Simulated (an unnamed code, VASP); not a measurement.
# One calculation of Sc, two programs

The input INCAR:

```
SYSTEM = Sc
ALGO = Normal ; EDIFF = 1E-6
ENCUT = 500 ; GGA_COMPAT = .FALSE.
ISIF = 2 ; ISMEAR = -1
LASPH = .TRUE. ; LCHARG = .FALSE.
LREAL = .FALSE. ; LWAVE = .FALSE.
NBANDS = 18 ; NELM = 120
PREC = Accurate ; SIGMA = 1.0
```

KPOINTS

```
k-points
0
G
  11 11 6
  0 0 0
```

Contents of POSCAR:

```
Sc
1.0
    3.2269060027      0.0000000000      0.0000000000
   -1.6134530014      2.7945825740      0.0000000000
    0.0000000000      0.0000000000      5.0094253455
Sc
2
Direct
    0.3333333333      0.6666666667      0.2500000000
    0.6666666667      0.3333333333      0.7500000000
```

Input for the unnamed code:

```yaml
crystal:
  lattice:
    - [3.2269060027, 0.0, 0.0]
    - [-1.6134530014, 2.794582574, 0.0]
    - [0.0, 0.0, 5.0094253455]
  atoms:
    - { symbol: Sc, position: [0.3333333333, 0.6666666667, 0.25] }
    - { symbol: Sc, position: [0.6666666667, 0.3333333333, 0.75] }
hamiltonian:
  xc: lda
  pseudopotentials:
    kind: paw
    paw:
      Sc: "pseudopotentials/Sc.paw"
basis:
  ecutwfc: 420
  fft_grid_basis: typed
kpoints:
  mp_grid: { grid: [11, 11, 6], shift: [0, 0, 0] }
magnetization:
  spin_polarized: false
scf:
  occupations: { method: fermi_dirac, width: 1.0 }
  lower_state_search: "off"
output:
  stress: true
```

Alike in both runs: task single point; functional LDA; k mesh 11 × 11 × 6; occupations fermi-dirac, width 1 eV; no spin polarisation.

|  | VASP | unnamed code |
| --- | --- | --- |
| version | VASP 6.6.1 | unnamed code |
| potentials or method | VASP PAW LDA potentials, release 64 (Sc_sv), cutoff 500 eV | plane waves (420 eV) with PAW, scalar-relativistic |
| valence electrons in the cell | 22 | 22 |

```csv
,VASP,unnamed code,unnamed code less VASP
pressure (GPa),8.6,8.9,+0.29
"traceless stress, the component that is largest in VASP (GPa)",2.36,2.39,+0.030
```

LDA's correlation is that of Perdew and Zunger in VASP and of Perdew and Wang (1992) in the unnamed code.

Time and hardware:

- unnamed code: 1.1 s of wall time on 2 threads of an Arm Neoverse V2, started by `dft run input.yaml --threads 2 --pin off --max-ram 5120MiB --backend cpu --events-out ev --progress --plain --runs-dir out`.

Each time is that of a single run on a host shared with other jobs, which can slow it. A time includes anything else that the run computed. The unnamed code was a development build. These times show the scale of the cost.

Checking the settings:

The output of the VASP run above holds a warning:

```
Your highest band is occupied at some k-points! Unless you are
performing a calculation for an insulator or semiconductor, without
unoccupied bands, you have included TOO FEW BANDS!! Please increase
the parameter NBANDS in file INCAR to ensure that the highest band
is unoccupied at all k-points. It is always recommended to include
a few unoccupied bands to accelerate the convergence of
molecular-dynamics runs (even for insulators or semiconductors),
since the presence of unoccupied bands improves wavefunction
prediction and helps to suppress 'band-crossings'.
```

With 18 bands the highest one wasn't always empty. A run without an empty band can't tell whether further states should be occupied, and if they should, its results are off.

The run was repeated with this line in the INCAR, all else as before:

```
NBANDS = 26
```

The warning no longer appears.

|  | first run | second run |
| --- | --- | --- |
| energy per atom, σ → 0 (eV) | -6.9997 | -6.9797 |
| pressure (GPa) | 8.58 | 8.98 |

With the change the energy per atom rises by 0.0200 eV and the pressure rises by 0.40 GPa. As far as this setting goes, the second run's values are the better ones. The other settings and the input cell are as before, and weren't tested.

Both runs used VASP 6.6.1, the later one in a build with local bug fixes that don't change this comparison.
